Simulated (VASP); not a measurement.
Input of a VASP 6.6.1 run:

File INCAR:

```
PREC     = Accurate       # precision mode
ENCUT    = 600            # plane-wave cutoff, eV
EDIFF    = 1E-7           # SCF threshold, eV
ISMEAR   = 0              # smearing method
SIGMA    = 0.1            # smearing width, eV
LREAL    = False          # projectors in reciprocal space
LASPH    = True           # aspherical terms in the spheres
NELM     = 120            # most SCF steps
ALGO     = Normal         # electronic algorithm
ISIF     = 3              # what is computed and relaxed
LWAVE    = False          # write WAVECAR
LCHARG   = False          # write CHGCAR
GGA      = PE             # functional
IBRION   = 2              # ionic algorithm
NSW      = 90             # ionic steps
EDIFFG   = -0.04          # ionic threshold
GGA_COMPAT= False        
NELMIN   = 4
```

File KPOINTS:

```
Automatic mesh
0
Gamma
  6 6 6
```

POSCAR

```
MgSiN
1.0
    3.3878193700      0.0000000000      0.0000000000
   -1.6939096900      2.9339376400      0.0000000000
    0.0000000000      0.0000000000      3.4595881400
Mg Si N
1 1 1
Direct
    0.0000000000      0.0000000000      0.0000000000
    0.3333333300      0.6666666700      0.0000000000
    0.6666666700      0.3333333300      0.5000000000
```

Potentials or basis: VASP PAW PBE potentials, release 64 (Mg_sv, Si, N).

The run is started by

```console
$ cat potpaw_PBE.64/Mg_sv/POTCAR potpaw_PBE.64/Si/POTCAR potpaw_PBE.64/N/POTCAR > POTCAR
$ mpirun -np 1 vasp_std > vasp.out
```

(1) Predict the relaxed cell.

(2) Predict the space group after relaxing (to 0.05 Å).

(3) Predict the relaxed volume.

## Answers

(1) a = 4.126 Å, b = 4.126 Å, c = 2.734 Å, α = 90.00°, β = 90.00°, γ = 120.00°.

(2) P-6m2 (No. 187).

(3) 13.44 Å³/atom.

Caveat: the cutoff is under 1.25 times the usual one of these potentials, so pressure, stress and relaxed cells hold a basis-set (Pulay) error; the volume moved by over 15 % at a fixed basis, so the end points are rough.

A second look at the settings:

There is a fault in the input of the VASP run above. ENCUT = 600 eV leaves little margin over the default cutoff (ENMAX) of the Mg_sv potential. An incomplete basis shows most in the stress, where it acts as a false pressure (Pulay stress), and so also in a relaxed cell. The usual choice for stresses is about 1.3 times the largest ENMAX.

The run was repeated with this line in the INCAR, all else as before:

```
ENCUT = 650
```

|  | first run | second run |
| --- | --- | --- |
| relaxed volume per atom (Å³) | 13.44 | 13.88 |
| relaxed length of the first cell vector (Å) | 4.126 | 4.190 |
| relaxed length of the third cell vector (Å) | 2.734 | 2.738 |

With the change the relaxed volume per atom grows by 0.44 Å³ (3.3 %). As far as this setting goes, the second run's values are the better ones. But the second run ends far from its input cell, whose plane waves it kept, so it should be relaxed again from there. The other settings and the input cell are as before, and weren't tested.

Both runs used VASP 6.6.1, the later one in a build with local bug fixes that don't change this comparison. The second took 114 s on one core of an Intel Xeon 6975P-C, on a shared host.
